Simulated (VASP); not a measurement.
Crystal: Be2Se3.

```
CELL_PARAMETERS angstrom
4.68115 0.00000 0.00000
-2.34057 4.05399 0.00000
0.00000 0.00000 5.38023
ATOMIC_POSITIONS crystal
Be 0.33333 0.66667 0.44270
Be 0.66667 0.33333 0.44270
Se 0.33333 0.66667 0.98449
Se 0.66667 0.33333 0.98449
Se 0.00000 0.00000 0.60046
```

The cell was generated, and may not be a known phase.

- Program: VASP 6.6.1
- Task: relaxation of cell and atoms
- Functional: PBE
- Potentials or basis: VASP PAW PBE potentials, release 64 (Be, Se)
- Cutoff: 600 eV
- k mesh: 4 × 4 × 3
- Occupations: gaussian, width 0.2 eV
- Spin: no spin polarisation

At the start: pressure -5.8 GPa; volume 20.42 Å³/atom.

Problem. Where does the relaxation end?

Solution. Over 10 steps the energy falls by 142.9 meV/atom and the volume is 17.94 Å³/atom (-12.2 %); space group P6mm (No. 183, to 0.1 Å) before and after.

The path:
| step | energy change (eV) | largest force (eV/Å) | pressure (GPa) | volume (Å³) |
| --- | --- | --- | --- | --- |
| 1 | 0.0000 | 1.5547 | -5.82 | 102.10 |
| 2 | -0.4470 | 1.4494 | -0.60 | 91.52 |
| 3 | -0.4839 | 1.3690 | 2.25 | 87.77 |
| 4 | -0.6159 | 0.8040 | 1.58 | 88.41 |
| 5 | -0.6850 | 0.3674 | 1.00 | 89.28 |
| 6 | -0.7068 | 0.1200 | -1.02 | 91.33 |
| 7 | -0.7109 | 0.1054 | -0.48 | 90.71 |
| 8 | -0.7132 | 0.0846 | -0.02 | 89.94 |
| 9 | -0.7133 | 0.0805 | 0.07 | 89.79 |
| 10 | -0.7144 | 0.0567 | 0.07 | 89.69 |

Final structure:
```yaml
crystal:
  lattice:
    - [4.48740, 0.00000, 0.00000]
    - [-2.24370, 3.88620, 0.00000]
    - [0.00000, 0.00000, 5.14334]
  atoms:
    - { symbol: Be, position: [0.33333, 0.66667, 0.45178] }
    - { symbol: Be, position: [0.66667, 0.33333, 0.45178] }
    - { symbol: Se, position: [0.33333, 0.66667, 0.00973] }
    - { symbol: Se, position: [0.66667, 0.33333, 0.00973] }
    - { symbol: Se, position: [0.00000, 0.00000, 0.53183] }
```

Caveat: the k points lie up to 0.41 Å⁻¹ apart in the final cell; the highest band isn't always empty, so the run may have too few bands; the relaxation stopped at a loose force limit of 0.08 eV/Å, so its end isn't a converged minimum.

The PBE cell relaxation behind this (5 atoms in its input) took 2.4 min on one MPI rank of Intel Xeon 8481C. Command: `mpirun -np 1 vasp_std > vasp.out`. The host was shared with other jobs.

Follow-up:

The output of the VASP run above holds a warning:

```
Your highest band is occupied at some k-points! Unless you are
performing a calculation for an insulator or semiconductor, without
unoccupied bands, you have included TOO FEW BANDS!! Please increase
the parameter NBANDS in file INCAR to ensure that the highest band
is unoccupied at all k-points. It is always recommended to include
a few unoccupied bands to accelerate the convergence of
molecular-dynamics runs (even for insulators or semiconductors),
since the presence of unoccupied bands improves wavefunction
prediction and helps to suppress 'band-crossings'.
```

With 15 bands the highest one wasn't always empty. A run without an empty band can't tell whether further states should be occupied, and if they should, its results are off.

So the calculation was run again with this line in the INCAR, and nothing else changed:

```
NBANDS = 21
```

The warning no longer appears.

|  | first run | second run |
| --- | --- | --- |
| relaxed volume per atom (Å³) | 17.94 | 17.94 |
| relaxed length of the first cell vector (Å) | 4.487 | 4.487 |
| relaxed length of the third cell vector (Å) | 5.143 | 5.143 |

Here the values hardly move, which could only be known by checking.

Both runs used VASP 6.6.1, the later one in a build with local bug fixes. The second took 113 s on one core of an Intel Xeon 6975P-C, on a shared host.
